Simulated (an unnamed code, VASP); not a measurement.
# TiS2: VASP beside the unnamed code, part 2 of 2

One calculation is typed for both programs; each brings its own data sets. How far apart do they land? The cell is taken from a series of runs on this material, whose earlier steps may have relaxed, scaled, displaced or heated it; both programs get it as it stands.

VASP 6.6.1 and the unnamed code.

So far: The structure; VASP: zone-centre phonons, LDA, pair 1.

## Step 3: unnamed code: zone-centre phonons, LDA, pair 1

Level of this step: the unnamed code beside VASP: Kohn-Sham DFT, plane waves, LDA (unnamed code).

The unnamed code runs on its PAW soft_1 files.

The same cell, functional (in two slightly different forms), mesh and smearing now go to the unnamed code, which takes its cutoff from its data sets.

Input file input.yaml:

```yaml
crystal:
  lattice:
    - [3.4197026617, 0.0, 0.0]
    - [-1.7098513308, 2.9615493784, 0.0]
    - [0.0, 0.0, 29.504]
  atoms:
    - { symbol: Ti, position: [0.0, 0.0, 0.3389370933] }
    - { symbol: S, position: [0.3333333333, 0.6666666667, 0.3854242765] }
    - { symbol: S, position: [0.6666666667, 0.3333333333, 0.2924499101] }
  periodic: [true, true, false]
kpoints:
  mp_grid: { grid: [15, 15, 1] }
hamiltonian:
  xc: lda
  pseudopotentials: { kind: paw, paw: { folder: soft_1 }, xc_functional: pbe }
scf:
  occupations: { method: methfessel_paxton, width: 0.2 }
output:
  eigenvalues: true
phonons:
  method: dfpt
```

Run with:

```bash
$ dft run input.yaml --threads 4 --pin off --max-ram 16384MiB --backend cpu --events-out ev --progress --plain --runs-dir out
```

Numbers of over 12 decimals in the logs are rounded to 6 here.

What it wrote:

```text
Warning: crystal.symmetry: narrowed to the stabiliser of the run's FFT grids — unitary ops 12 → 6. A phonons.method: dfpt run fills in the rows of the dynamical matrix that it does not solve by its symmetry operations, which is exact only for operations that map its FFT grids onto themselves: filled in by any other, the frequencies could depend on the order in which like atoms are typed, or, by more than the grids' own error, on where the crystal sits among the grids' points. Excluded: 6 operations. The run can therefore solve more perturbations, solve them on more k-points, or both, and cost more. [rest of the remark cut]
Engine: dft, aarch64-unknown-linux-gnu
Pseudopotentials: kind: paw
Pseudopotential: Ti, paw, valence charge 12, recommended cutoff 420 eV (normal), soft_1/Ti.paw
Pseudopotential: S, paw, valence charge 6, recommended cutoff 420 eV (normal), soft_1/S.paw
Functional definition: SPW92
  exchange = slater_x
  correlation = pw_c
Crystal: 3 atoms, lattice volume = 298.805 Å³
Basis set: ecut = 420 eV, 5847 PW (Γ), exchange–correlation on 48×48×400 points (8 copies of the dense FFT grid, shifted against one another)
Bands: 16, of which v1, the nominal top of the filled ones, is band 12 counted from 1 (11 counted from 0)
Symmetry: 12 space group operations
k-points: 64 of 225 (irreducible under 2 space group operations, time reversal used)
Non-local potential: Ti, projectors of the file, l = 0: 3, l = 1: 2, l = 2: 3, l = 3: 1
Non-local potential: S, projectors of the file, l = 0: 2, l = 1: 2, l = 2: 1
PAW form: soft (Blöchl's): semilocal exchange-correlation on the pseudo side does not see the compensation charge
PAW frozen core: Ti, regenerated for the run's functional, and the local potential with it (the file was generated under x = pbe(κ = 0.804, μ = 0.219515), c = pbe(β = 0.066725))
PAW frozen core: S, regenerated for the run's functional, and the local potential with it (the file was generated under x = pbe(κ = 0.804, μ = 0.219515), c = pbe(β = 0.066725))
PAW one-centre angular grid: Ti, 590 points (default); XC on 64 Gauss nodes
PAW one-centre angular grid: S, 110 points (default); XC on 64 Gauss nodes
Initial density: superposition of atomic densities (neutral atoms: chi_scale 0, normalization atom)
Initial wavefunctions: pseudopotential atomic-orbital guess
Functional: x = slater, c = lda
SCF iter   1: F=—  HF=-4194.241394 eV  |F-HF|=—  |Δ(HF+E_count)|=         —  Δρ=3.08e-2  dr2=3.60e0  ethr=3.10e-3  ⟨swp⟩=15.3  Hψ=10281  notcnv=0
preconditioner: auto → none  [insulator: Δε(μ)=1.072 eV  Ē_g=7.783 eV  σ=0.200 eV  W_gap=1.00  n_scr=16 (ndim 8)  ℏωp=8.6 eV  f_vac=0.765  D(μ)=-0.00/eV (n_scr^D=0)  ε∞_Penn≈2.2]
SCF iter   2: F=—  HF=-4194.571489 eV  |F-HF|=—  |Δ(HF+E_count)|=   3.30e-1  S|Δr|=    0.00e0  Δρ=5.51e-2  dr2=1.63e1  ethr=3.10e-3  ⟨swp⟩=5.1  Hψ=3659  notcnv=0  recentre
preconditioner: auto → LDOS  [metal: Δε(μ)=0.062 eV  Ē_g=6.006 eV  σ=0.200 eV  W_gap=0.26  n_scr=16 (ndim 8)  ℏωp=8.6 eV  f_vac=0.772  D(μ)=3.94/eV (n_scr^D=14)  β→1.0]
SCF iter   3: F=—  HF=-4193.510802 eV  |F-HF|=—  |Δ(HF+E_count)|=    1.06e0  S|Δr|=    0.00e0  Δρ=1.66e-2  dr2=1.04e0  ethr=3.10e-3  ⟨swp⟩=4.6  Hψ=3132  notcnv=0
SCF iter   4: F=—  HF=-4193.261426 eV  |F-HF|=—  |Δ(HF+E_count)|=   2.49e-1  S|Δr|=    0.00e0  Δρ=2.46e-3  dr2=1.93e-2  ethr=3.10e-3  ⟨swp⟩=3.0  Hψ=2230  notcnv=0
SCF iter   5: F=—  HF=-4193.261906 eV  |F-HF|=—  |Δ(HF+E_count)|=   4.80e-4  S|Δr|=    0.00e0  Δρ=9.29e-4  dr2=2.10e-3  ethr=8.03e-5  ⟨swp⟩=3.0  Hψ=2213  notcnv=0
SCF iter   6: F=—  HF=-4193.261530 eV  |F-HF|=—  |Δ(HF+E_count)|=   3.76e-4  S|Δr|=    0.00e0  Δρ=2.46e-4  dr2=1.43e-4  ethr=8.76e-6  ⟨swp⟩=3.4  Hψ=2330  notcnv=0
SCF iter   7: F=—  HF=-4193.261529 eV  |F-HF|=—  |Δ(HF+E_count)|=   1.43e-7  S|Δr|=    0.00e0  Δρ=2.11e-5  dr2=2.11e-6  ethr=5.96e-7  ⟨swp⟩=3.0  Hψ=2143  notcnv=0
SCF iter   8: F=—  HF=-4193.261440 eV  |F-HF|=—  |Δ(HF+E_count)|=   8.96e-5  S|Δr|=    0.00e0  Δρ=3.00e-6  dr2=2.15e-8  ethr=8.80e-9  ⟨swp⟩=4.0  Hψ=2666  notcnv=0
SCF iter   9: F=—  HF=-4193.261440 eV  |F-HF|=—  |Δ(HF+E_count)|=   8.08e-8  S|Δr|=    0.00e0  Δρ=7.69e-7  dr2=1.01e-9  ethr=8.95e-11  ⟨swp⟩=3.5  Hψ=2280  notcnv=0
SCF iter  10: F=—  HF=-4193.261440 eV  |F-HF|=—  |Δ(HF+E_count)|=   2.27e-9  S|Δr|=    0.00e0  Δρ=2.12e-7  dr2=1.12e-10  ethr=4.21e-12  ⟨swp⟩=3.3  Hψ=2380  notcnv=0
SCF iter  11: F=-4193.261440 eV  HF=-4193.261440 eV  |F-HF|=7.28e-12  |Δ(HF+E_count)|=   1.21e-9  S|Δr|=    0.00e0  Δρ=2.62e-8  dr2=3.59e-12  ethr=1.00e-12  ⟨swp⟩=12.6  Hψ=9064  notcnv=0
SCF 1 converged in 11 iterations: F = -4193.261440 eV  dr2 = 3.59e-12
  greatest PAW one-centre occupation: 0.998 electrons in one spin orbital (limit 2), on the Ti atom at site 0 (counted from 0), in its partial waves of l = 0
DFPT response loops at Γ: preconditioner auto → none (partly filled bands, converged f_vac=0.774); β = 0.50; Broyden in place of MSR1
SCF converged after 11 iterations
Stability not checked: this state was not tested for a lower state beside it, because cold or Methfessel-Paxton smearing, or corrected tetrahedra, fill the levels in a way that the test cannot read (fill_not_monotonic; see scf.lower_state_search)
Free energy (F): -4193.261440 eV
Harris-Foulkes:  -4193.261440 eV  (|F-HF|=7.28e-12)
Internal energy: -4193.264863 eV  (E = F + TS)
E sigma→0 (E₀):  -4193.262296 eV
Entropy (-TS):   0.003423 eV (1.141 meV/atom)
Fermi energy:    -5.953041 eV
Step filling:    the computed levels leave a gap of 0.1021 eV = 0.5 smearing widths at the electron count; against every level under it full and every level over it empty, smearing changes F+E_penalty+E_count by +1.136 meV and its σ→0 estimate by +0.280 meV
--- Per-component energies (eV) ---
  E_band       = -543.027774
  E_kinetic    = 490.882193
  E_local      = -32748.021485  (includes V_loc(G=0)·N_el)
  E_nonlocal   = 134.511016
  E_hartree    = 16041.728751
  E_xc         = -291.495732
  E_vxc        = -310.851378  (∫ρ·V_xc dr)
  E_paw        = -2146.250289  (= ΣΔE_a)
  E_vpaw       = -193.005431  (= ΣTr[D̂ρ^β])
  E_aug_tail   = -0.000075  (compensation charges beyond the density's cutoff)
  E_ewald      = 14324.748414
  E_core_change = 0.632346  (= ΣΔE_core)
  E_smearing   = 0.003423  (= −TS)
  E_closure    = 0.000000  (closes the sum)
  Σ components = -4193.261440   (vs F -4193.261440, Δ=0.00e0)
--- Band table (eV; the first three rows and the last of 64) ---
  k-point 0: bands = [... 8 lower, -8.9621, -7.3015, -5.9914, -5.9914, -5.6426, -5.6426, -4.8384, -2.1818]
  k-point 1: bands = [... 8 lower, -8.9397, -7.1605, -6.5182, -6.3205, -5.4567, -5.3220, -4.7394, -2.4114]
  k-point 2: bands = [... 8 lower, -8.8799, -7.3778, -6.9086, -6.7407, -5.4326, -4.9372, -4.5345, -2.8290]
  k-point 63: bands = [... 8 lower, -9.0223, -8.8434, -8.5725, -7.5693, -5.1168, -4.5345, -4.3799, -3.0971]
--- Phonons (Γ-DFPT): 6 representative perturbations + reference, on 64 of 225 k-points (Σ response iterations 30) ---
  ASR residual: 3.689e-5 → 0.000e0 eV/Å²; symmetrization residual: 8.226e-6 eV/Å²
  The last average, over the group as it would stand without the narrowing to the FFT grids, took up to 9.264e-7 eV/Å² of the zone centre's force constants
  ASR residual per site (eV/Å²): 1.51e-5 3.49e-5 3.69e-5
  Γ frequencies (cm⁻¹): 0.00 0.00 0.00 134.99 134.99 245.29 245.29 321.83 362.91
  non-analytic LO–TO correction: not included (Born effective charges unavailable; polar crystals: no LO–TO splitting at Γ)
```

Run time: 68 s. Hardware: 4 threads of Arm Neoverse V1, shared host; peak memory 1.3 GiB.

In the SCF lines HF is the Harris–Foulkes energy and dr2 the Hartree energy of the density residual, in eV; the loop may stop once dr2 is under the threshold and the program's other checks hold. Hψ counts applications of the Hamiltonian.

## Step 4: Side by side

Known differences besides the potentials themselves: the two LDA forms differ slightly; the unnamed code cuts the interaction across the vacuum, VASP repeats the sheet with a dipole correction (LDIPOL); the cutoff is 420 eV in the unnamed code and 500 eV in VASP; VASP's log shows a relativistic correction to its local exchange, the unnamed code's none. Total energies have different zeros and are not compared.

The two programs side by side:

```csv
quantity,unnamed code,VASP,difference
frequency 1 of the sorted lists (cm⁻¹),0.0,-221.4,+221.4
```

That frequency is where the two lists differ most. Here are all the zone-centre modes by rising frequency (cm⁻¹; imaginary ones negative). Three are rigid translations and should lie at zero:

```
program                                                         modes
 unnamed      0.0, 0.0, 0.0, 135.0, 135.0, 245.3, 245.3, 321.8, 362.9
   VASP  -221.4, -0.2, -0.2, 137.1, 137.1, 245.8, 245.8, 322.0, 460.1
```

Not compared: the zone-centre modes one by one (VASP has an acoustic mode far from zero). Where the cell holds vacuum, a pressure given here is an average over it and none of the material.

## Step 5: VASP: zone-centre phonons, LDA, pair 2

Second derivatives magnify differences that forces hide, and they need a tight electronic threshold.

Input file INCAR:

```
SYSTEM = TiS2
PREC = Accurate
ENCUT = 500
EDIFF = 1E-08
NELM = 120
ISMEAR = 1
SIGMA = 0.2
LREAL = .FALSE.
ALGO = Normal
GGA = CA
NBANDS = 18
LASPH = .TRUE.
LORBIT = 11
LWAVE = .FALSE.
LCHARG = .FALSE.
ISIF = 2
LDIPOL = .TRUE.
IDIPOL = 3
DIPOL = 0.5 0.5 0.339
LVHAR = .TRUE.
IBRION = 8
GGA_COMPAT = .FALSE.
EFERMI = MIDGAP
NELMDL = -8
KPAR = 2
```

Input file POSCAR:

```
TiS2
1.0
    3.4529036584      0.0000000000      0.0000000000
   -1.7264518292      2.9903022850      0.0000000000
    0.0000000000      0.0000000000     29.5040000000
Ti S
1 2
Direct
    0.0000000000      0.0000000000      0.3389370933
    0.3333333333      0.6666666667      0.3849182856
    0.6666666667      0.3333333333      0.2929559010
```

Input file KPOINTS:

```
Automatic mesh
0
Gamma
15 15 1
0 0 0
```

Potentials, in the order of the species: Ti_sv and S (LDA family, release 64).

Run with:

```bash
$ mpirun -np 2 vasp_std
```

What it wrote:

```text
[... set-up lines as in an earlier step ...]
 entering main loop
       N       E                     dE             d eps       ncg     rms          rms(c)
DAV:   1     0.169667974203E+03    0.16967E+03   -0.10495E+04  1196   0.971E+02
DAV:   2     0.878626487268E+00   -0.16879E+03   -0.16506E+03  1314   0.239E+02
DAV:   3    -0.244390386877E+02   -0.25318E+02   -0.25234E+02  1626   0.858E+01
DAV:   4    -0.255408609752E+02   -0.11018E+01   -0.10999E+01  1366   0.176E+01
[...]
DAV:  31    -0.217524743986E+02   -0.24209E-07   -0.19350E-10   694   0.175E-04    0.754E-05
DAV:  32    -0.217524744093E+02   -0.10677E-07    0.18537E-10   596   0.656E-05    0.455E-05
DAV:  33    -0.217524744130E+02   -0.37180E-08    0.15889E-10   622   0.779E-05
   1 F= -.21752474E+02 E0= -.21753981E+02  d E =0.451896E-02
 Linear response reoptimize wavefunctions to high precision
DAV:   1    -0.217524744142E+02   -0.11760E-08    0.25151E-10   732   0.289E-05
DAV:   2    -0.217524744141E+02    0.56389E-10    0.26368E-10   640   0.108E-05
 Linear response DOF=           4
 Linear response progress:
[...]
RMM:  18    -0.994864319040E-01   -0.15064E-07    0.10368E-07 10837   0.694E-05    0.267E-06
RMM:  19    -0.994864243246E-01    0.75794E-08   -0.12916E-07 10639   0.625E-05    0.702E-07
RMM:  20    -0.994864239064E-01    0.41819E-09    0.67329E-08 10208   0.583E-05    0.540E-07
 first order change of Fermi-energy   0.38101E-03
 force on displaced ion       2 direction 1 :  -3.878   0.000   0.002
 Linear response progress:
  Degree of freedom:   4/  4
       N       E                     dE             d eps       ncg     rms          rms(c)
RMM:   1    -0.186884093387E+00   -0.18688E+00   -0.32216E-01  2114   0.281E+00
RMM:   2    -0.140737610814E+00    0.46146E-01   -0.26730E-02  1981   0.789E-01    0.266E-01
RMM:   3    -0.138140904422E+00    0.25967E-02   -0.11587E-02  2006   0.462E-01    0.186E-01
RMM:   4    -0.137322150680E+00    0.81875E-03   -0.16139E-03  1855   0.274E-01    0.688E-02
[...]
RMM:  28    -0.137986480273E+00   -0.24230E-07   -0.73482E-08  2152   0.536E-05    0.368E-07
RMM:  29    -0.137986484896E+00   -0.46228E-08   -0.29740E-07  1807   0.530E-05    0.344E-07
RMM:  30    -0.137986492568E+00   -0.76726E-08   -0.20903E-07  1739   0.530E-05    0.372E-07
 first order change of Fermi-energy  -0.78429E+00
 force on displaced ion       2 direction 3 :   0.000   0.000  -4.040
 Linear response finished
```

OUTCAR, selected parts (step 5):

```text
  Total       -2.1898536     -2.1898536      0.0178887      0.0000000     -0.0000000      0.0000000
  in kB      -11.5171548    -11.5171548      0.0940823      0.0000000     -0.0000000      0.0000000
  external PRESSURE =      -7.6467424 kB  Pullay stress =       0.0000000 kB

 POSITION                                       TOTAL-FORCE (eV/Angst)
 -----------------------------------------------------------------------------------
      0.00000      0.00000     10.00000         0.000000      0.000000      0.000000
     -0.00000      1.99353     11.35663         0.000000     -0.000000      0.016649
      1.72645      0.99677      8.64337        -0.000000      0.000000     -0.016649
 -----------------------------------------------------------------------------------
    total drift:                               -0.000000     -0.000000     -0.000001

[... 1 part as in an earlier step ...]

[... 1 further part left out ...]
```

## Step 6: unnamed code: zone-centre phonons, LDA, pair 2

The same cell, functional (in two slightly different forms), mesh and smearing now go to the unnamed code, which takes its cutoff from its data sets.

The cell is taken from a series of runs on this material, whose earlier steps may have relaxed, scaled, displaced or heated it; both programs get it as it stands.

input.yaml, the sections that differ from step 3:

```yaml
crystal:
  lattice:
    - [3.4529036584, 0.0, 0.0]
    - [-1.7264518292, 2.990302285, 0.0]
    - [0.0, 0.0, 29.504]
  atoms:
    - { symbol: Ti, position: [0.0, 0.0, 0.3389370933] }
    - { symbol: S, position: [0.3333333333, 0.6666666667, 0.3849182856] }
    - { symbol: S, position: [0.6666666667, 0.3333333333, 0.292955901] }
  periodic: [true, true, false]
# kpoints, hamiltonian, scf, output, phonons: as in step 3
```

Run with:

```bash
$ dft run input.yaml --threads 4 --pin off --max-ram 16384MiB --backend cpu --events-out ev --progress --plain --runs-dir out
```

What it wrote:

```text
[...]
Crystal: 3 atoms, lattice volume = 304.635 Å³
Basis set: ecut = 420 eV, 5919 PW (Γ), exchange–correlation on 48×48×400 points (8 copies of the dense FFT grid, shifted against one another)
Bands: 16, of which v1, the nominal top of the filled ones, is band 12 counted from 1 (11 counted from 0)
Symmetry: 12 space group operations
[...]
k-point 2: bands = [... 8 lower, -8.9635, -7.4255, -6.8753, -6.8090, -5.4859, -5.0254, -4.5672, -2.8940]
  k-point 63: bands = [... 8 lower, -9.0492, -8.8273, -8.5681, -7.5433, -5.1774, -4.6032, -4.5022, -3.1526]
[...]
ASR residual: 6.455e-5 → 0.000e0 eV/Å²; symmetrization residual: 1.287e-5 eV/Å²
[...]
ASR residual per site (eV/Å²): 6.45e-5 1.36e-5 1.41e-5
  Γ frequencies (cm⁻¹): 0.00 0.00 0.00 112.91 112.91 244.78 244.78 317.70 353.84
[...]
[key lines of the parts left out:]
SCF converged after 11 iterations
Free energy (F): -4193.223897 eV
Fermi energy:    -5.951515 eV
```

Elapsed: 72 s, on 4 threads of Arm Neoverse V1, shared host; peak memory 1.3 GiB.

## Step 7: Side by side

Compared:

```
                              quantity  unnamed   VASP  difference
frequency 1 of the sorted lists (cm⁻¹)     0.0  -221.3      +221.3
```

That frequency is where the two lists differ most. Here are all the zone-centre modes by rising frequency (cm⁻¹; imaginary ones negative). Three are rigid translations and should lie at zero:

| program | modes |
| --- | --- |
| unnamed code | 0.0, 0.0, 0.0, 112.9, 112.9, 244.8, 244.8, 317.7, 353.8 |
| VASP | -221.3, -1.0, -1.0, 115.8, 115.8, 245.3, 245.3, 317.8, 452.3 |

Not compared: the zone-centre modes one by one (VASP has an acoustic mode far from zero). Where the cell holds vacuum, a pressure given here is an average over it and none of the material.

## Step 8: Results

```yaml
difference_in_frequency_1_of_the_sorted_lists_zone_centre_phonons_lda_pair_1: 221 cm⁻¹
difference_in_frequency_1_of_the_sorted_lists_zone_centre_phonons_lda_pair_2: 221 cm⁻¹
```

What this shows: The difference in frequency 1 of the sorted lists is 221 cm⁻¹ (zone-centre phonons, LDA, pair 1). What causes the difference of the zone-centre phonons, LDA, pair 1 pair stays open here. What causes the difference of the zone-centre phonons, LDA, pair 2 pair stays open here. How closely two codes agree says nothing of how well the functional describes the real material.

## Going back: the dipole correction in a response run

The input of VASP's phonon run in step 5 combines linear response (IBRION = 8) with the dipole correction (LDIPOL). VASP doesn't warn of that, but in this version the combination can spoil the modes that move atoms along the normal. The modes show it: a free slab can be moved in any direction at no cost, so three of them must be zero, yet only two lie within 10 cm⁻¹ of zero.

The rerun leaves the dipole correction out. Changes to INCAR:

```diff
-LDIPOL = .TRUE.
-IDIPOL = 3
-DIPOL = 0.5 0.5 0.339
-LVHAR = .TRUE.
-KPAR = 2
+KPAR = 4
```

KPAR shares the k points among the ranks. The runs side by side:

| run | LDIPOL |
| --- | --- |
| first run | on |
| rerun | off |
| finite displacements | on |

The modes in cm⁻¹, with imaginary ones negative and each column sorted, so that a row need not be the same vibration throughout:

| no. | first run | rerun | finite displacements | unnamed code, unchanged |
| --- | --- | --- | --- | --- |
| 1 | -221.3 | -0.8 | -0.8 | 0.0 |
| 2 | -1.0 | -0.8 | -0.8 | 0.0 |
| 3 | -1.0 | -0.1 | 0.0 | 0.0 |
| 4 | 115.8 | 115.6 | 116.6 | 112.9 |
| 5 | 115.8 | 115.6 | 116.6 | 112.9 |
| 6 | 245.3 | 245.3 | 245.1 | 244.8 |
| 7 | 245.3 | 245.3 | 245.1 | 244.8 |
| 8 | 317.8 | 317.6 | 317.6 | 317.7 |
| 9 | 452.3 | 354.3 | 354.8 | 353.8 |

Finite displacements (IBRION = 6) are an independent check, and do work with the dipole correction. Row by row, the rerun and that check differ by at most 1.1 cm⁻¹. Differences are taken before rounding. The first run was on 2 MPI ranks of AMD EPYC 9R45 (Zen 5), shared host. The new runs used another build of VASP 6.6.1, on 4 MPI ranks of AMD EPYC (Zen 3) in a virtual machine, shared host.

Other runs of this study shared this setting, and were rerun too (modes are numbered from the lowest):

| run | quantity | first | rerun |
| --- | --- | --- | --- |
| LDA phonon run, first cell vector 3.420 Å | mode 1 (cm⁻¹) | -221.4 | -0.2 |
|  | mode 9 (cm⁻¹) | 460.1 | 363.4 |

Row by row, the first run and the rerun differ most at no. 1 (-221.3 against -0.8 cm⁻¹) and no. 9 (452.3 against 354.3 cm⁻¹). Row by row, the rerun and the unnamed code differ by at most 2.7 cm⁻¹. The new values replace the first ones. The other numbers above are still those of the first settings.

[Lines on the potential files, build, host, timing and source positions are cut from VASP's logs without a mark.]

[Logs are printed without paths, hosts, clocks, repeated set-up lines and the standing remarks that a program may print on its own settings, such as how far it seeks lower states.]

[Hosts, paths, dates, database ids (printed as entryN), source tags and the programs' standing remarks are cut or masked in the printed files.]

[VASP runs that did not converge can be left out without a line of their own.]
